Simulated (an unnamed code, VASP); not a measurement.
## Two plane-wave programs on Sb

File INCAR:

```
SYSTEM = Sb
  PREC = Accurate
  ENCUT = 600
  EDIFF = 1E-6
  ISMEAR = 0
  SIGMA = 0.1
  LREAL = .FALSE.
  LASPH = .TRUE.
  NELM = 60
  ALGO = Normal
  ISIF = 3
  LWAVE = .FALSE.
  LCHARG = .FALSE.
  GGA = PE
  IBRION = 2
  NSW = 90
  EDIFFG = -0.04
```

The input KPOINTS:

```
regular mesh
0
G
  4 4 4
  0 0 0
```

POSCAR

```
Sb
1.0
    0.0000000000      4.7949414516      4.7949414516
    4.7949414516      0.0000000000      4.7949414516
    4.7949414516      4.7949414516      0.0000000000
Sb
6
Direct
    0.1666700000      0.1666700000      0.8333300000
    0.8333300000      0.8333300000      0.1666700000
    0.1666700000      0.8333300000      0.1666700000
    0.8333300000      0.1666700000      0.8333300000
    0.8333300000      0.1666700000      0.1666700000
    0.1666700000      0.8333300000      0.8333300000
```

Input for the unnamed code:

```yaml
crystal:
  lattice:
    - [0.0, 4.7949414516, 4.7949414516]
    - [4.7949414516, 0.0, 4.7949414516]
    - [4.7949414516, 4.7949414516, 0.0]
  atoms:
    - { symbol: Sb, position: [0.16667, 0.16667, 0.83333] }
    - { symbol: Sb, position: [0.83333, 0.83333, 0.16667] }
    - { symbol: Sb, position: [0.16667, 0.83333, 0.16667] }
    - { symbol: Sb, position: [0.83333, 0.16667, 0.83333] }
    - { symbol: Sb, position: [0.83333, 0.16667, 0.16667] }
    - { symbol: Sb, position: [0.16667, 0.83333, 0.83333] }
basis:
  ecutwfc: 420
kpoints:
  mp_grid: { grid: [4, 4, 4] }
hamiltonian:
  xc: pbe
scf:
  occupations: { method: gaussian, width: 0.1 }
  lower_state_search: "off"
output:
  forces: true
  stress: true
  eigenvalues: true
relax:
  adjacent_minimum: "off"
  f_tol: 0.04
  max_steps: 70
  cell: { stress_tol: 0.4 }
```

Alike in both runs: task relaxation of cell and atoms; functional PBE; k mesh 4 × 4 × 4; occupations gaussian, width 0.1 eV; no spin polarisation.

|  | VASP | unnamed code |
| --- | --- | --- |
| version | VASP 6.6.1 | unnamed code |
| potentials or method | VASP PAW PBE potentials, release 64 (Sb), cutoff 600 eV | scalar-relativistic, plane waves, PAW |
| valence electrons in the cell | 30 | 90 |

|  | VASP | unnamed code | unnamed code less VASP |
| --- | --- | --- | --- |
| gap on the k mesh at the Fermi level, each at its own relaxed structure (eV) | none | none | - |
| relaxed volume (Å³/atom) | 32.07 | 32.33 | +0.252 |
| relaxed cell length with the largest relative difference (Å) | 6.480 | 6.497 | +0.0170 |

A gap of «none» marks a metal or a gap that the smearing closes. VASP's potentials hold 30 valence electrons a cell and the unnamed code's 90, so a difference there can come from the potentials and not from the codes.

Neither program's run includes spin-orbit coupling. Noted on VASP's run: too few bands were computed for a metal, which may touch its energy and stress.

Checking the settings:

There is a warning in the output of the VASP run above:

```
Your highest band is occupied at some k-points! Unless you are
performing a calculation for an insulator or semiconductor, without
unoccupied bands, you have included TOO FEW BANDS!! Please increase
the parameter NBANDS in file INCAR to ensure that the highest band
is unoccupied at all k-points. It is always recommended to include
a few unoccupied bands to accelerate the convergence of
molecular-dynamics runs (even for insulators or semiconductors),
since the presence of unoccupied bands improves wavefunction
prediction and helps to suppress 'band-crossings'.
```

With 19 bands the highest one wasn't always empty. A run without an empty band can't tell whether further states should be occupied, and if they should, its results are off.

The run was repeated with this line in the INCAR, all else as before:

```
NBANDS = 27
```

The warning no longer appears.

|  | first run | second run |
| --- | --- | --- |
| energy per atom, σ → 0 (eV) | -3.9069 | -3.9120 |
| relaxed volume per atom (Å³) | 32.07 | 32.03 |
| relaxed length of the first cell vector (Å) | 6.480 | 6.478 |

With the change the energy per atom falls by 0.0051 eV. As far as this setting goes, the second run's values are the better ones. But the second run ends far from its input cell, whose plane waves it kept, so it should be relaxed again from there. The other settings and the input cell are as before, and weren't tested.

Both runs used VASP 6.6.1, the later one in a build with local bug fixes that don't change this comparison.
